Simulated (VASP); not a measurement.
Runs of VASP 6.6.1 on MgSiN. The structure is that of space group P4/mmm (No. 123), or close to it. The cells are those of the table. 

```csv
task,potentials or basis,spin,cell,k mesh,cutoff (eV),second run,gap on the mesh (eV),pressure (GPa)
single point,"VASP PAW PBE potentials, release 64 (Mg_sv, Si, N)",off,"a = 3.067, b = 3.067, c = 3.825 Å, 3 atoms",16 × 16 × 12,600,valence_matched,none,(a)
single point,"VASP PAW PBE potentials, release 64 (Mg, Si, N)",off,"a = 3.388, b = 3.388, c = 3.458 Å, 3 atoms",6 × 6 × 6,520,-,none,0.1
single point,"VASP PAW PBE potentials, release 64 (Mg, Si, N)",off,"a = 3.067, b = 3.067, c = 3.825 Å, 3 atoms",16 × 16 × 12,520,-,none,-0.3
relaxation of cell and atoms,"VASP PAW PBE potentials, release 64 (Mg, Si, N)",off,"relaxed from a = 3.068, b = 3.068, c = 3.821 Å, 3 atoms",16 × 16 × 12,600,-,none,0.0
single point,"VASP PAW PBE potentials, release 64 (Mg, Si, N)","collinear, ferromagnetic start","a = 3.388, b = 3.388, c = 3.458 Å, 3 atoms",6 × 6 × 6,520,-,none,0.1
```

Alike in all rows: level PBE; smearing gaussian 0.1 eV.

Fill in the values left out.

(a) -0.1.

Caveats: the cutoff is under 1.25 times the usual one of these potentials, so pressure, stress and relaxed cells hold a basis-set (Pulay) error (some runs).

A gap of «none» marks levels without a gap at the run's occupations.

The runs don't all hold the same shells in valence.

Checking the settings:

There is a fault in the input of one of the VASP runs behind these results (MgSiN, PBE, 16×16×12 mesh, Mg_sv). ENCUT = 600 eV leaves little margin over the default cutoff (ENMAX) of the Mg_sv potential. An incomplete basis shows most in the stress, where it acts as a false pressure (Pulay stress), and so also in a relaxed cell. The usual choice for stresses is about 1.3 times the largest ENMAX.

The run was repeated with this line in the INCAR, all else as before:

```
ENCUT = 650
```

|  | first run | second run |
| --- | --- | --- |
| pressure (GPa) | -0.10 | -0.27 |

Here the changes are small in absolute terms, which could only be known by checking.

Both runs used VASP 6.6.1, the later one in a build with local bug fixes that don't change this comparison. The second took 79 s on one core of an Intel Xeon 6975P-C, on a shared host.

Command line of the runs: `mpirun -np 1 vasp_std > vasp.out`
